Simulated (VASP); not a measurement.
The system is CaV2.

```
Ca V
1.0
     0.00000    2.97903    2.97903
     2.97903    0.00000    2.97903
     2.97903    2.97903    0.00000
Ca V
1 2
Direct
  0.00000 0.00000 0.00000
  0.25000 0.25000 0.25000
  0.75000 0.75000 0.75000
```

| Item | Value |
| --- | --- |
| Program | VASP 6.6.1 |
| Task | relaxation of cell and atoms |
| Functional | PBE |
| Potentials or basis | VASP PAW PBE potentials, release 64 (Ca_sv, V_sv) |
| Cutoff | 600 eV |
| k mesh | 6 × 6 × 6 |
| Occupations | gaussian, width 0.1 eV |
| Spin | collinear spin, ferromagnetic start |
| Starting moments | [0.15, 0.93, 0.93] μB |

At the start: pressure 15.4 GPa; volume 17.63 Å³/atom.

Q: How do energy, volume and symmetry change on relaxing?

A: Over 4 steps the energy falls by 432.7 meV/atom and the volume is 28.91 Å³/atom (+64.0 %); space group Fm-3m (No. 225, to 0.1 Å) before and after; moment 8.27 μB per cell.

The path:
```
step  energy change (eV)  largest force (eV/Å)  pressure (GPa)  volume (Å³)
   1              0.0000                0.0000           15.35        52.88
   2             -0.8677                0.0000            7.67        66.88
   3             -1.2226                0.0000           -2.29        96.36
   4             -1.2982                0.0000           -0.05        86.73
```

Final structure:
```yaml
crystal:
  lattice:
    - [0.00000, 3.51332, 3.51332]
    - [3.51332, 0.00000, 3.51332]
    - [3.51332, 3.51332, 0.00000]
  atoms:
    - { symbol: Ca, position: [0.00000, 0.00000, 0.00000] }
    - { symbol: V, position: [0.25000, 0.25000, 0.25000] }
    - { symbol: V, position: [0.75000, 0.75000, 0.75000] }
```

Caveat: the volume moved by over 15 % at a fixed basis, so the end points are rough; the highest band isn't always empty, so the run may have too few bands.

Cost: the PBE cell relaxation behind this (3 atoms in its input) took 3.1 min of wall time on one MPI rank of Intel Xeon 6975P-C (Granite Rapids). Launch command: `mpirun -np 1 vasp_std > vasp.out`. The host was shared with other jobs.

A second look at the settings:

There is a warning in the output of the VASP run above:

```
Your highest band is occupied at some k-points! Unless you are
performing a calculation for an insulator or semiconductor, without
unoccupied bands, you have included TOO FEW BANDS!! Please increase
the parameter NBANDS in file INCAR to ensure that the highest band
is unoccupied at all k-points. It is always recommended to include
a few unoccupied bands to accelerate the convergence of
molecular-dynamics runs (even for insulators or semiconductors),
since the presence of unoccupied bands improves wavefunction
prediction and helps to suppress 'band-crossings'.
```

With 23 bands the highest one wasn't always empty. A run without an empty band can't tell whether further states should be occupied, and if they should, its results are off.

The run was repeated with this line in the INCAR, and nothing else changed:

```
NBANDS = 33
```

The warning no longer appears.

|  | first run | second run |
| --- | --- | --- |
| energy per atom, σ → 0 (eV) | -4.7146 | -4.7195 |
| relaxed volume per atom (Å³) | 28.91 | 28.96 |
| size of the cell's net moment (μB) | 8.27 | 8.39 |

With the change the net moment rises by 0.12 μB and the energy per atom falls by 0.0049 eV. As far as this setting goes, the second run's values are the better ones. But the second run ends far from its input cell, whose plane waves it kept, so it should be relaxed again from there. The other settings and the input cell are as before, and weren't tested.

Both runs used VASP 6.6.1, the later one in a build with local bug fixes that don't change this comparison. The second took 5.2 min on one core of an Intel Xeon Platinum 8259CL, on a shared host.
